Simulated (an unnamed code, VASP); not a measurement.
**Ir in VASP and in the unnamed code**

INCAR

```
  PREC = Accurate
  ENCUT = 600
  EDIFF = 1E-7
  ISMEAR = -1
  SIGMA = 0.1
  LREAL = F
  LASPH = T
  NELM = 60
  ALGO = Normal
  ISIF = 3
  LWAVE = F
  LCHARG = F
  GGA = PE
  IBRION = 2
  NSW = 80
  EDIFFG = -0.01
```

The input KPOINTS:

```
regular mesh
0
Gamma
  13 13 4
```

Contents of POSCAR:

```
Ir
1.0
    2.7148619862      0.0000000000      0.0000000000
   -1.3574309931      2.3511394478      0.0000000000
    0.0000000000      0.0000000000      8.8667392469
Ir
4
Direct
    0.0000000000      0.0000000000      0.0000000000
    0.0000000000      0.0000000000      0.5000000000
    0.3333333333      0.6666666667      0.2500000000
    0.6666666667      0.3333333333      0.7500000000
```

Input for the unnamed code:

```yaml
crystal:
  lattice:
    - [2.7148619862, 0.0, 0.0]
    - [-1.3574309931, 2.3511394478, 0.0]
    - [0.0, 0.0, 8.8667392469]
  atoms:
    - { symbol: Ir, position: [0.0, 0.0, 0.0] }
    - { symbol: Ir, position: [0.0, 0.0, 0.5] }
    - { symbol: Ir, position: [0.3333333333, 0.6666666667, 0.25] }
    - { symbol: Ir, position: [0.6666666667, 0.3333333333, 0.75] }
hamiltonian:
  xc: pbe
  pseudopotentials:
    kind: paw
    paw:
      Ir: "pseudopotentials/Ir.paw"
basis:
  ecutwfc: 420
  fft_grid_basis: typed
kpoints:
  mp_grid: { grid: [13, 13, 4], shift: [0, 0, 0] }
magnetization:
  spin_polarized: false
scf:
  occupations: { method: fermi_dirac, width: 0.1 }
relax:
  max_steps: 60
  f_tol: 0.01
  cell: {}
```

Alike in both runs: task relaxation of cell and atoms; functional PBE; k mesh 13 × 13 × 4; occupations fermi-dirac, width 0.1 eV; no spin polarisation.

|  | VASP | unnamed code |
| --- | --- | --- |
| version | VASP 6.6.1 | unnamed code |
| potentials or method | VASP PAW PBE potentials, release 64 (Ir), cutoff 600 eV | plane waves (420 eV) with PAW, scalar-relativistic |
| valence electrons in the cell | 36 | 68 |

The unnamed code gave:

- relaxed volume (Å³/atom): 14.54
- relaxed cell length with the largest relative difference (Å): 2.739

Question: What did VASP give for the same quantities?

Answer: Relaxed volume (Å³/atom): 14.56; relaxed cell length with the largest relative difference (Å): 2.741.

VASP's potentials hold 36 valence electrons a cell and the unnamed code's 68, so a difference there can come from the potentials and not from the codes.

Spin-orbit coupling is off throughout. Noted on VASP's run: too few bands were computed for a metal, which may touch its energy and stress.

Time and hardware:

- unnamed code: 43 s of wall time on 1 thread of an Intel Xeon Platinum 8259CL (Skylake/Cascade Lake), started by `dft run input.yaml --threads 1 --pin off --max-ram 3584MiB --backend cpu --events-out ev --progress --plain --runs-dir out`.

Each run was timed once on a shared host, so it is rough. The unnamed code's time covers its whole relaxation, of 5 steps. The unnamed code was a development build.

Checking the settings:

The output of the VASP run above holds a warning:

```
Your highest band is occupied at some k-points! Unless you are
performing a calculation for an insulator or semiconductor, without
unoccupied bands, you have included TOO FEW BANDS!! Please increase
the parameter NBANDS in file INCAR to ensure that the highest band
is unoccupied at all k-points. It is always recommended to include
a few unoccupied bands to accelerate the convergence of
molecular-dynamics runs (even for insulators or semiconductors),
since the presence of unoccupied bands improves wavefunction
prediction and helps to suppress 'band-crossings'.
```

With 22 bands the highest one wasn't always empty. A run without an empty band can't tell whether further states should be occupied, and if they should, its results are off.

So the calculation was run again with this line in the INCAR, and nothing else changed:

```
NBANDS = 31
```

The warning no longer appears.

|  | first run | second run |
| --- | --- | --- |
| relaxed volume per atom (Å³) | 14.56 | 14.57 |
| relaxed length of the first cell vector (Å) | 2.741 | 2.741 |

Here the values hardly move, which could only be known by checking.

Both runs used VASP 6.6.1, the later one in a build with local bug fixes.
